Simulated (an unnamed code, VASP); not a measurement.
# MgO2: VASP beside the unnamed code

```
CELL_PARAMETERS angstrom
1.58382 0.91442 3.45737
-1.58382 0.91442 3.45737
0.00000 -1.82884 3.45737
ATOMIC_POSITIONS crystal
Mg 0.00000 0.00000 0.00000
O 0.42914 0.42914 0.42914
O 0.57086 0.57086 0.57086
```

Alike in both runs: functional PBEsol; k mesh 12 × 12 × 12; occupations gaussian, width 0.02 eV; no spin polarisation.

The unnamed code relaxed the structure, and its values are those at the end. VASP's run is a single point on that final structure, the one shown.

|  | VASP | unnamed code |
| --- | --- | --- |
| version | VASP 6.6.1 | unnamed code |
| potentials or method | VASP PAW PBE potentials, release 64 (Mg_sv, O), cutoff 600 eV | scalar-relativistic, plane waves, PAW |
| valence electrons in the cell | 22 | 22 |

|  | VASP | unnamed code | unnamed code less VASP |
| --- | --- | --- | --- |
| gap on the k mesh at the Fermi level (eV) | 2.45 | 2.48 | +0.024 |
| least direct gap on the mesh (eV) | 2.45 | 2.48 | +0.024 |
| rms of the force components (eV/Å) | 0.071 | 0.000 | -0.0705 |

VASP's potentials were made for PBE, not for PBEsol. With one functional, cell and mesh, what is left measures potentials, basis and numerics.

Noted on VASP's run: the cutoff is short for stress, so the pressure is rough.

Follow-up:

There is a fault in the input of the VASP run above. ENCUT = 600 eV leaves little margin over the default cutoff (ENMAX) of the Mg_sv potential. An incomplete basis shows most in the stress, where it acts as a false pressure (Pulay stress), and so also in a relaxed cell. The usual choice for stresses is about 1.3 times the largest ENMAX.

The run was repeated with this line in the INCAR, and nothing else changed:

```
ENCUT = 650
```

|  | first run | second run |
| --- | --- | --- |
| pressure (GPa) | 0.13 | -0.15 |
| gap on the k mesh (eV) | 2.45 | 2.45 |
| largest force on an atom (eV/Å) | 0.150 | 0.141 |

With the change the pressure falls by 0.28 GPa. As far as this setting goes, the second run's values are the better ones. The other settings and the input cell are as before, and weren't tested.

Both runs used VASP 6.6.1, the later one in a build with local bug fixes that don't change this comparison.

The programs were launched with these commands:

- VASP: `mpirun -np 1 vasp_std > vasp.out`
- unnamed code (one of its runs): `dft run input.yaml --threads 1 --pin off --max-ram 2560MiB --backend cpu --events-out ev --progress --plain --runs-dir out`
